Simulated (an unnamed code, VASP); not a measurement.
# TiS2 in two plane-wave programs, part 2 of 2

Aim: how closely do two programs agree when they are given the same cell, functional and k mesh? The cell is taken from a series of runs on this material, whose earlier steps may have relaxed, scaled, displaced or heated it; both programs get it as it stands.

VASP 6.6.1 and the unnamed code.

So far: Starting point; the unnamed code: zone-centre phonons, LDA.

### 3. VASP: zone-centre phonons, LDA

Level of this step: LDA, no spin polarisation; plane waves and PAW (Ti_sv, S) (VASP).

The same cell, functional (in two slightly different forms), mesh and smearing now go to VASP, with its own data sets.

Lines of VASP's logs that name or quote its potential files are left out.

INCAR

```
SYSTEM = TiS2
PREC = Accurate
ENCUT = 500
EDIFF = 1E-08
NELM = 120
ISMEAR = 1
SIGMA = 0.2
LREAL = .FALSE.
ALGO = Normal
GGA = CA
NBANDS = 18
LASPH = .TRUE.
LORBIT = 11
LWAVE = .FALSE.
LCHARG = .FALSE.
ISIF = 2
LDIPOL = .TRUE.
IDIPOL = 3
DIPOL = 0.5 0.5 0.339
LVHAR = .TRUE.
IBRION = 8
GGA_COMPAT = .FALSE.
NELMDL = -8
KPAR = 2
```

POSCAR

```
TiS2
1.0
    3.3200996716      0.0000000000      0.0000000000
   -1.6600498358      2.9327964718      0.0000000000
    0.0000000000      0.0000000000     29.5040000000
Ti S
1 2
Direct
    0.0000000000      0.0000000000      0.3389370933
    0.3320018870      0.6640037741      0.3864201162
    0.6679981130      0.3359962259      0.2914540704
```

KPOINTS

```
Automatic mesh
0
Gamma
15 15 1
0 0 0
```

Potentials, in the order of the species: Ti_sv and S (LDA family, release 64).

Launch:

```sh
> mpirun -np 2 vasp_std
```

Numbers of over 12 decimals in the logs are rounded to 6 here.

The program printed:

```text
[banner, memory and clock lines left out]
running    2 mpi-ranks, on    1 nodes
 distrk:  each k-point on    1 cores,    2 groups
 distr:  one band on    1 cores,    1 groups

 POSCAR found type information on POSCAR TiS
 POSCAR found :  2 types and       3 ions
 LDA part: xc-table for (Slater(with rela. corr.)+CA(PZ))
 , standard interpolation
 POSCAR, INCAR and KPOINTS ok, starting setup
 FFT: planning ... GRIDC
 FFT: planning ... GRID_SOFT
 FFT: planning ... GRID
 WAVECAR not read
 entering main loop
       N       E                     dE             d eps       ncg     rms          rms(c)
DAV:   1     0.173846872327E+03    0.17385E+03   -0.10572E+04  2816   0.979E+02
DAV:   2     0.170430936074E+01   -0.17214E+03   -0.16785E+03  3034   0.242E+02
DAV:   3    -0.241791149366E+02   -0.25883E+02   -0.25651E+02  3886   0.876E+01
DAV:   4    -0.253262686878E+02   -0.11472E+01   -0.11452E+01  3212   0.181E+01
DAV:   5    -0.254049972476E+02   -0.78729E-01   -0.78709E-01  3568   0.377E+00
DAV:   6    -0.254060321729E+02   -0.10349E-02   -0.10349E-02  3364   0.493E-01
DAV:   7    -0.254060643897E+02   -0.32217E-04   -0.32217E-04  3528   0.768E-02
DAV:   8    -0.254060646904E+02   -0.30070E-06   -0.30055E-06  3390   0.857E-03    0.149E+01
DAV:   9    -0.227984618881E+02    0.26076E+01   -0.27612E+01  3004   0.462E+01    0.103E+01
DAV:  10    -0.222379284484E+02    0.56053E+00   -0.16201E+01  3034   0.319E+01    0.618E+00
DAV:  11    -0.219147226134E+02    0.32321E+00   -0.39226E+00  2566   0.167E+01    0.273E+00
DAV:  12    -0.218364958418E+02    0.78227E-01   -0.38991E-01  2696   0.536E+00    0.866E-01
DAV:  13    -0.218313089634E+02    0.51869E-02   -0.22771E-02  2926   0.115E+00    0.546E-01
DAV:  14    -0.218328321762E+02   -0.15232E-02   -0.84349E-03  2648   0.590E-01    0.440E-01
[...]
DAV:  26    -0.218305378270E+02   -0.19558E-05   -0.36776E-08  2962   0.115E-03    0.675E-04
DAV:  27    -0.218305404684E+02   -0.26414E-05   -0.75959E-08  2460   0.902E-04    0.487E-04
DAV:  28    -0.218305407983E+02   -0.32994E-06   -0.67420E-09  2390   0.422E-04    0.285E-04
DAV:  29    -0.218305410532E+02   -0.25485E-06   -0.13527E-09  1870   0.230E-04    0.208E-04
DAV:  30    -0.218305411527E+02   -0.99513E-07   -0.14838E-09  1874   0.182E-04    0.111E-04
DAV:  31    -0.218305411675E+02   -0.14789E-07    0.14523E-10  1514   0.806E-05    0.995E-05
DAV:  32    -0.218305411777E+02   -0.10213E-07    0.18060E-10  1478   0.493E-05    0.471E-05
DAV:  33    -0.218305411802E+02   -0.24716E-08    0.17861E-10  1482   0.499E-05
   1 F= -.21830541E+02 E0= -.21831413E+02  d E =0.261629E-02
 Linear response reoptimize wavefunctions to high precision
DAV:   1    -0.218305411815E+02   -0.12969E-08    0.23790E-10  1596   0.224E-05
DAV:   2    -0.218305411815E+02   -0.25466E-10    0.24414E-10  1518   0.872E-06
 Linear response DOF=           6
 Linear response progress:
  Degree of freedom:   1/  6
       N       E                     dE             d eps       ncg     rms          rms(c)
RMM:   1    -0.687865359149E+00   -0.68787E+00    0.15318E+01  2321   0.127E+02
RMM:   2    -0.663261559777E+00    0.24604E-01   -0.28185E-01  3918   0.441E+00    0.247E-01
RMM:   3    -0.661037581905E+00    0.22240E-02   -0.23799E-02  4594   0.999E-01    0.127E-01
RMM:   4    -0.661037185112E+00    0.39679E-06   -0.14924E-02  5296   0.491E-01    0.336E-02
RMM:   5    -0.662199243301E+00   -0.11621E-02   -0.14578E-03  5590   0.187E-01    0.179E-02
RMM:   6    -0.662758962885E+00   -0.55972E-03   -0.35896E-04  5407   0.851E-02    0.117E-02
RMM:   7    -0.662924745066E+00   -0.16578E-03   -0.98537E-05  5298   0.459E-02    0.343E-03
RMM:   8    -0.663005047625E+00   -0.80303E-04   -0.41001E-05  5820   0.236E-02    0.107E-03
RMM:   9    -0.662991084540E+00    0.13963E-04   -0.27192E-05  6021   0.135E-02    0.614E-04
RMM:  10    -0.662997711386E+00   -0.66268E-05   -0.19917E-05  5957   0.801E-03    0.184E-04
[...]
RMM:   3    -0.779694991941E+00    0.23004E-01   -0.69923E-02  4558   0.138E+00    0.395E-01
RMM:   4    -0.772489627141E+00    0.72054E-02   -0.16207E-02  4540   0.615E-01    0.117E-01
RMM:   5    -0.772593137132E+00   -0.10351E-03   -0.38957E-03  5007   0.317E-01    0.801E-02
RMM:   6    -0.772799236244E+00   -0.20610E-03   -0.97433E-04  5542   0.128E-01    0.802E-02
RMM:   7    -0.772980130062E+00   -0.18089E-03   -0.23235E-04  5633   0.602E-02    0.619E-02
RMM:   8    -0.774163284584E+00   -0.11832E-02   -0.17794E-04  4731   0.645E-02    0.485E-02
RMM:   9    -0.773987422105E+00    0.17586E-03   -0.60819E-05  4908   0.343E-02    0.270E-02
RMM:  10    -0.773921408389E+00    0.66014E-04   -0.35950E-05  5079   0.231E-02    0.135E-02
RMM:  11    -0.773909729127E+00    0.11679E-04   -0.53873E-05  5113   0.278E-02    0.169E-02
RMM:  12    -0.773977878869E+00   -0.68150E-04   -0.18841E-05  5408   0.127E-02    0.126E-02
RMM:  13    -0.774198103454E+00   -0.22022E-03   -0.13732E-05  4810   0.156E-02    0.283E-03
RMM:  14    -0.774246914021E+00   -0.48811E-04   -0.14170E-05  5109   0.787E-03    0.233E-03
RMM:  15    -0.774238364164E+00    0.85499E-05   -0.99986E-06  5116   0.586E-03    0.841E-04
RMM:  16    -0.774230078433E+00    0.82857E-05   -0.77018E-06  5357   0.413E-03    0.106E-03
[...]
RMM:  32    -0.774194454429E+00   -0.37553E-08   -0.26224E-06  5655   0.350E-04    0.111E-04
RMM:  33    -0.774194438906E+00    0.15523E-07   -0.34663E-06  5374   0.320E-04    0.111E-04
RMM:  34    -0.774194470715E+00   -0.31809E-07   -0.36811E-06  5876   0.294E-04    0.103E-04
 first order change of Fermi-energy   0.17540E+00
 force on displaced ion       1 direction 3 :  -0.000   0.354 -36.235
 Linear response progress:
  Degree of freedom:   4/  6
       N       E                     dE             d eps       ncg     rms          rms(c)
RMM:   1    -0.113247976640E+00   -0.11325E+00   -0.17190E-01 10015   0.200E+00
RMM:   2    -0.961244660815E-01    0.17124E-01   -0.11711E-02  7969   0.652E-01    0.115E-01
RMM:   3    -0.966811222994E-01   -0.55666E-03   -0.13677E-03  8774   0.213E-01    0.531E-02
[... 3 lines left out ...]
RMM:   7    -0.972388859361E-01   -0.11696E-05   -0.16311E-05  9758   0.122E-02    0.207E-03
RMM:   8    -0.972483321273E-01   -0.94462E-05   -0.38436E-06 10797   0.575E-03    0.111E-03
RMM:   9    -0.972496828401E-01   -0.13507E-05    0.32354E-06 10702   0.288E-03    0.476E-04
RMM:  10    -0.972502210928E-01   -0.53825E-06   -0.30175E-06 10767   0.157E-03    0.109E-04
RMM:  11    -0.972495280537E-01    0.69304E-06    0.99473E-07 10916   0.876E-04    0.769E-05
RMM:  12    -0.972496003153E-01   -0.72262E-07   -0.29897E-06 10917   0.488E-04    0.469E-05
RMM:  13    -0.972494986730E-01    0.10164E-06    0.15530E-07 11062   0.279E-04    0.314E-05
RMM:  14    -0.972495000615E-01   -0.13885E-08   -0.95353E-07 10905   0.168E-04    0.803E-06
RMM:  15    -0.972495395643E-01   -0.39503E-07   -0.50272E-08 11116   0.102E-04    0.722E-06
RMM:  16    -0.972495537907E-01   -0.14226E-07   -0.11742E-07 10979   0.659E-05    0.287E-06
RMM:  17    -0.972495571333E-01   -0.33426E-08   -0.62032E-09 10941   0.461E-05    0.258E-06
 first order change of Fermi-energy  -0.17325E-02
 force on displaced ion       2 direction 1 :  -4.374   0.013  -0.001
 Linear response progress:
  Degree of freedom:   5/  6
       N       E                     dE             d eps       ncg     rms          rms(c)
RMM:   1    -0.114124401465E+00   -0.11412E+00   -0.17244E-01  5701   0.200E+00
RMM:   2    -0.968294961221E-01    0.17295E-01   -0.11793E-02  4526   0.647E-01    0.115E-01
RMM:   3    -0.973819372272E-01   -0.55244E-03   -0.13759E-03  4932   0.212E-01    0.534E-02
[... 12 lines left out ...]
RMM:  16    -0.979528304222E-01   -0.13049E-07   -0.38688E-07  6271   0.753E-05    0.272E-06
RMM:  17    -0.979528600451E-01   -0.29623E-07    0.40538E-08  6010   0.538E-05    0.502E-06
RMM:  18    -0.979528504155E-01    0.96296E-08   -0.54667E-08  6129   0.412E-05    0.326E-06
 first order change of Fermi-energy   0.66768E-01
 force on displaced ion       2 direction 2 :   0.000  -4.369   0.205
 Linear response progress:
  Degree of freedom:   6/  6
       N       E                     dE             d eps       ncg     rms          rms(c)
RMM:   1    -0.197168880624E+00   -0.19717E+00   -0.36145E-01  5041   0.299E+00
RMM:   2    -0.144474293325E+00    0.52695E-01   -0.31322E-02  4753   0.849E-01    0.293E-01
RMM:   3    -0.141363378098E+00    0.31109E-02   -0.13493E-02  4782   0.501E-01    0.204E-01
RMM:   4    -0.140194954979E+00    0.11684E-02   -0.18815E-03  4406   0.292E-01    0.731E-02
RMM:   5    -0.140388713872E+00   -0.19376E-03   -0.65669E-04  4729   0.172E-01    0.731E-02
RMM:   6    -0.140498077144E+00   -0.10936E-03   -0.33948E-04  5016   0.110E-01    0.363E-02
RMM:   7    -0.140664487993E+00   -0.16641E-03   -0.11631E-04  5703   0.583E-02    0.143E-02
RMM:   8    -0.140755224822E+00   -0.90737E-04   -0.30218E-05  5772   0.293E-02    0.465E-03
RMM:   9    -0.140807775078E+00   -0.52550E-04   -0.15646E-05  5847   0.144E-02    0.296E-03
RMM:  10    -0.140849253035E+00   -0.41478E-04   -0.13334E-05  5648   0.766E-03    0.162E-03
RMM:  11    -0.140876394382E+00   -0.27141E-04   -0.14386E-05  5453   0.457E-03    0.543E-04
RMM:  12    -0.140901436246E+00   -0.25042E-04   -0.11433E-05  5404   0.323E-03    0.452E-04
RMM:  13    -0.140904534715E+00   -0.30985E-05   -0.99287E-06  5762   0.196E-03    0.252E-04
RMM:  14    -0.140907253970E+00   -0.27193E-05   -0.63119E-06  5841   0.112E-03    0.146E-04
[...]
RMM:  23    -0.140901126738E+00   -0.12767E-07   -0.53830E-08  6070   0.376E-05    0.510E-06
RMM:  24    -0.140901167041E+00   -0.40303E-07   -0.12984E-07  5679   0.328E-05    0.940E-07
RMM:  25    -0.140901191367E+00   -0.24326E-07   -0.30830E-08  5993   0.278E-05    0.786E-07
RMM:  26    -0.140901233439E+00   -0.42072E-07   -0.67245E-08  5467   0.265E-05    0.640E-07
RMM:  27    -0.140901251562E+00   -0.18123E-07    0.11757E-08  5563   0.245E-05    0.468E-07
RMM:  28    -0.140901269469E+00   -0.17907E-07    0.26251E-08  5207   0.241E-05    0.236E-07
RMM:  29    -0.140901287735E+00   -0.18267E-07   -0.41791E-08  5003   0.239E-05    0.137E-07
RMM:  30    -0.140901294792E+00   -0.70562E-08    0.44161E-08  4545   0.237E-05    0.227E-07
 first order change of Fermi-energy  -0.55646E+00
 force on displaced ion       2 direction 3 :  -0.000   0.258  -4.730
 Linear response finished
```

OUTCAR, selected parts (step 3):

```text
ion  position               nearest neighbor table
   1  0.000  0.000  0.339-   3 2.39   2 2.39   3 2.39   2 2.39   3 2.40   2 2.40
   2  0.332  0.664  0.386-   1 2.39   1 2.39   1 2.40
   3  0.668  0.336  0.291-   1 2.39   1 2.39   1 2.40

  LATTYP: Found a base centered orthorhombic cell.
 ALAT       =     3.3200996716
 B/A-ratio  =     1.7666918237
 C/A-ratio  =     8.8864802019

 Subroutine GETGRP returns: Found  4 space group operations
 (whereof  2 operations were pure point group operations)

The static configuration has the point symmetry C_1h.
 The point group associated with its full space group is C_2h.

 Found     64 irreducible k-points:

   k-points           NKPTS =     64   k-points in BZ     NKDIM =     64   number of bands    NBANDS=     18

   dimension x,y,z NGX =    24 NGY =   28 NGZ =  216
   dimension x,y,z NGXF=    48 NGYF=   56 NGZF=  432

   ENCUT  =  500.0 eV  36.75 Ry    6.06 a.u.   6.05  6.14 53.79*2*pi/ulx,y,z

   NELECT =      24.0000    total number of electrons

 k-points in reciprocal lattice and weights: Automatic mesh
   0.00000000  0.00000000  0.00000000       0.004
   0.06666667  0.00000000  0.00000000       0.018
   0.13333333  0.00000000  0.00000000       0.018
   0.20000000  0.00000000  0.00000000       0.018
   0.26666667  0.00000000  0.00000000       0.018
   0.33333333  0.00000000  0.00000000       0.018
   0.40000000  0.00000000  0.00000000       0.018
   0.46666667  0.00000000  0.00000000       0.018
   0.00000000  0.06666667  0.00000000       0.009
[...]
0.00000000  0.46666667  0.00000000       0.009
   0.06666667  0.46666667  0.00000000       0.009

 dipolmoment           0.000000      0.000000      0.000000 electrons x Angstroem

 average (electrostatic) potential at core
       1 -85.2105       2 -95.2643       3 -95.2643

  Total       -0.1809460     -0.9719380      0.0186692      0.0000000     -0.0013784      0.0000000
  in kB       -1.0091266     -5.4204482      0.1041172      0.0000000     -0.0076873      0.0000000
  external PRESSURE =      -2.1084859 kB  Pullay stress =       0.0000000 kB

  energy-cutoff  :      500.00
  volume of cell :      287.29
      direct lattice vectors                 reciprocal lattice vectors
     3.320099672  0.000000000  0.000000000     0.301195777  0.170485748  0.000000000
    -1.660049836  2.932796472  0.000000000     0.000000000  0.340971496  0.000000000
     0.000000000  0.000000000 29.504000000     0.000000000  0.000000000  0.033893709

 POSITION                                       TOTAL-FORCE (eV/Angst)
 -----------------------------------------------------------------------------------
      0.00000      0.00000     10.00000         0.000000      0.000000      0.000000
     -0.00000      1.94739     11.40094        -0.000000     -0.000516      0.016222
      1.66005      0.98541      8.59906         0.000000      0.000516     -0.016222
 -----------------------------------------------------------------------------------
    total drift:                               -0.000000     -0.000000      0.000022

 Eigenvectors and eigenvalues of the dynamical matrix
 ----------------------------------------------------

   1 f  =   14.258807 THz    89.590725 2PiTHz  475.622596 cm-1    58.969660 meV
             X         Y         Z           dx          dy          dz
      0.000000  0.000000 10.000000    -0.000000   -0.015370    0.962135
     -0.000000  1.947388 11.400939    -0.000000    0.009208   -0.192212
      1.660050  0.985409  8.599061     0.000000    0.009208   -0.192212

   2 f  =    9.915676 THz    62.302029 2PiTHz  330.751346 cm-1    41.007922 meV
             X         Y         Z           dx          dy          dz
      0.000000  0.000000 10.000000    -0.000000    0.000000   -0.000000
     -0.000000  1.947388 11.400939    -0.000000    0.024117   -0.706695
      1.660050  0.985409  8.599061     0.000000   -0.024117    0.706695

   3 f  =    7.416894 THz    46.601719 2PiTHz  247.400953 cm-1    30.673795 meV
             X         Y         Z           dx          dy          dz
      0.000000  0.000000 10.000000    -0.000000   -0.000000   -0.000000
     -0.000000  1.947388 11.400939    -0.707107   -0.000000    0.000000
      1.660050  0.985409  8.599061     0.707107    0.000000    0.000000

   4 f  =    7.342758 THz    46.135908 2PiTHz  244.928034 cm-1    30.367192 meV
             X         Y         Z           dx          dy          dz
      0.000000  0.000000 10.000000     0.000000   -0.000000    0.000000
     -0.000000  1.947388 11.400939     0.000000   -0.706695   -0.024117
      1.660050  0.985409  8.599061    -0.000000    0.706695    0.024117

   5 f  =    5.427507 THz    34.102035 2PiTHz  181.042163 cm-1    22.446357 meV
             X         Y         Z           dx          dy          dz
      0.000000  0.000000 10.000000     0.000000   -0.755138   -0.027687
     -0.000000  1.947388 11.400939    -0.000000    0.462832   -0.016928
      1.660050  0.985409  8.599061    -0.000000    0.462832   -0.016928

   6 f  =    5.244895 THz    32.954649 2PiTHz  174.950875 cm-1    21.691134 meV
             X         Y         Z           dx          dy          dz
      0.000000  0.000000 10.000000    -0.758891   -0.000000   -0.000000
     -0.000000  1.947388 11.400939     0.460480    0.000000   -0.000000
      1.660050  0.985409  8.599061     0.460480    0.000000   -0.000000

   7 f/i=    0.008385 THz     0.052687 2PiTHz    0.279707 cm-1     0.034679 meV
             X         Y         Z           dx          dy          dz
      0.000000  0.000000 10.000000    -0.000000    0.654967    0.000356
     -0.000000  1.947388 11.400939    -0.000000    0.534330    0.000301
      1.660050  0.985409  8.599061    -0.000000    0.534330    0.000301

   8 f/i=    0.017872 THz     0.112290 2PiTHz    0.596132 cm-1     0.073911 meV
             X         Y         Z           dx          dy          dz
      0.000000  0.000000 10.000000     0.651218    0.000000    0.000000
     -0.000000  1.947388 11.400939     0.536617    0.000000    0.000000
      1.660050  0.985409  8.599061     0.536617    0.000000    0.000000

   9 f/i=    6.672067 THz    41.921835 2PiTHz  222.556206 cm-1    27.593440 meV
             X         Y         Z           dx          dy          dz
      0.000000  0.000000 10.000000     0.000000   -0.023424    0.271164
     -0.000000  1.947388 11.400939     0.000000    0.013883    0.680271
      1.660050  0.985409  8.599061     0.000000    0.013883    0.680271

 ELASTIC MODULI CONTR FROM IONIC RELAXATION (kBar)
 Direction    XX          YY          ZZ          XY          YZ          ZX
 --------------------------------------------------------------------------------
 XX        -105.8411    -77.0142   -167.5352      0.0000     50.0177     -0.0000
 YY         -77.0142    -95.8262   -160.9461      0.0000    -40.1326     -0.0000
 ZZ        -167.5352   -160.9461   -303.4984      0.0000      4.0815     -0.0000
 XY           0.0000      0.0000      0.0000    -17.4140     -0.0000     48.6879
 YZ          50.0177    -40.1326      4.0815     -0.0000   -170.8294      0.0000
 ZX          -0.0000     -0.0000     -0.0000     48.6879      0.0000   -136.1263
 --------------------------------------------------------------------------------

 vacuum level on the upper side and lower side of the slab         2.232         2.232
```

This run has no spin polarisation, so a moment on Ti, if there is one, isn't seen. Energies printed during the response cycles are not total energies of the cell.

### 4. Comparison

Known differences besides the potentials themselves: the two LDA forms differ slightly; the unnamed code cuts the interaction across the vacuum, VASP repeats the sheet with a dipole correction (LDIPOL); the cutoff is 420 eV in the unnamed code and 500 eV in VASP; VASP's log shows a relativistic correction to its local exchange, the unnamed code's none. Total energies have different zeros and are not compared.

Compared:

| quantity | unnamed code | VASP | difference |
| --- | --- | --- | --- |
| frequency 1 of the sorted lists (cm⁻¹) | 0.0 | -222.6 | +222.6 |

That frequency is where the two lists differ most. Here are all the zone-centre modes by rising frequency (cm⁻¹; imaginary ones negative). Three are rigid translations and should lie at zero:

| program | modes |
| --- | --- |
| unnamed code | 0.0, 0.0, 0.0, 173.6, 179.0, 245.0, 247.3, 331.0, 380.7 |
| VASP | -222.6, -0.6, -0.3, 175.0, 181.0, 244.9, 247.4, 330.8, 475.6 |

Not compared: the zone-centre modes one by one (VASP has an acoustic mode far from zero). Where the cell holds vacuum, a pressure given here is an average over it and none of the material.

### 5. What came out

```
difference in frequency 1 of the sorted lists (zone-centre phonons, LDA) : 223 cm⁻¹
```

In words: The difference in frequency 1 of the sorted lists is 223 cm⁻¹ (zone-centre phonons, LDA). What causes the difference of the zone-centre phonons, LDA pair stays open here. Such differences can come from data sets, numerical settings and the points named under the comparisons, not from the functional's error against experiment.

### A fault in the set-up: the dipole correction in a response run

The input of VASP's phonon run in step 3 combines linear response (IBRION = 8) with the dipole correction (LDIPOL). VASP doesn't warn of that, but in this version the combination can spoil the modes that move atoms along the normal. The modes show it: a free slab can be moved in any direction at no cost, so three of them must be zero, yet only two lie within 10 cm⁻¹ of zero.

The rerun leaves the dipole correction out. Changes to INCAR:

```diff
-LDIPOL = .TRUE.
-IDIPOL = 3
-DIPOL = 0.5 0.5 0.339
-LVHAR = .TRUE.
-KPAR = 2
+KPAR = 8
```

KPAR shares the k points among the ranks. The runs side by side:

| run | LDIPOL |
| --- | --- |
| first run | on |
| rerun | off |
| finite displacements | on |

The modes in cm⁻¹, with imaginary ones negative and each column sorted, so that a row need not be the same vibration throughout:

| no. | first run | rerun | finite displacements | unnamed code, unchanged |
| --- | --- | --- | --- | --- |
| 1 | -222.6 | -0.5 | -0.5 | 0.0 |
| 2 | -0.6 | -0.4 | -0.2 | 0.0 |
| 3 | -0.3 | -0.1 | -0.1 | 0.0 |
| 4 | 175.0 | 174.8 | 174.0 | 173.6 |
| 5 | 181.0 | 180.3 | 179.4 | 179.0 |
| 6 | 244.9 | 244.9 | 245.1 | 245.0 |
| 7 | 247.4 | 247.4 | 247.3 | 247.3 |
| 8 | 330.8 | 330.6 | 330.6 | 331.0 |
| 9 | 475.6 | 381.0 | 381.6 | 380.7 |

Finite displacements (IBRION = 6) are an independent check, and do work with the dipole correction. Row by row, the rerun and that check differ by at most 0.9 cm⁻¹. The first run was on 2 MPI ranks of Intel Xeon Platinum 8375C at 2.90GHz (Ice Lake), shared host. The new runs used another build of VASP 6.6.1, on 8 MPI ranks of AMD EPYC (Zen 4) in a virtual machine, shared host.

Row by row, the first run and the rerun differ most at no. 1 (-222.6 against -0.5 cm⁻¹) and no. 9 (475.6 against 381.0 cm⁻¹). Row by row, the rerun and the unnamed code differ by at most 1.3 cm⁻¹. The new values replace the first ones. The other numbers above are still those of the first settings.

[Lines on the potential files, build, host, timing and source positions are cut from VASP's logs without a mark.]

[Logs are printed without paths, hosts, clocks, repeated set-up lines and the standing remarks that a program may print on its own settings, such as how far it seeks lower states.]

[Hosts, paths, dates, database ids (printed as entryN), source tags and the programs' standing remarks are cut or masked in the printed files.]

[VASP runs that did not converge can be left out without a line of their own.]
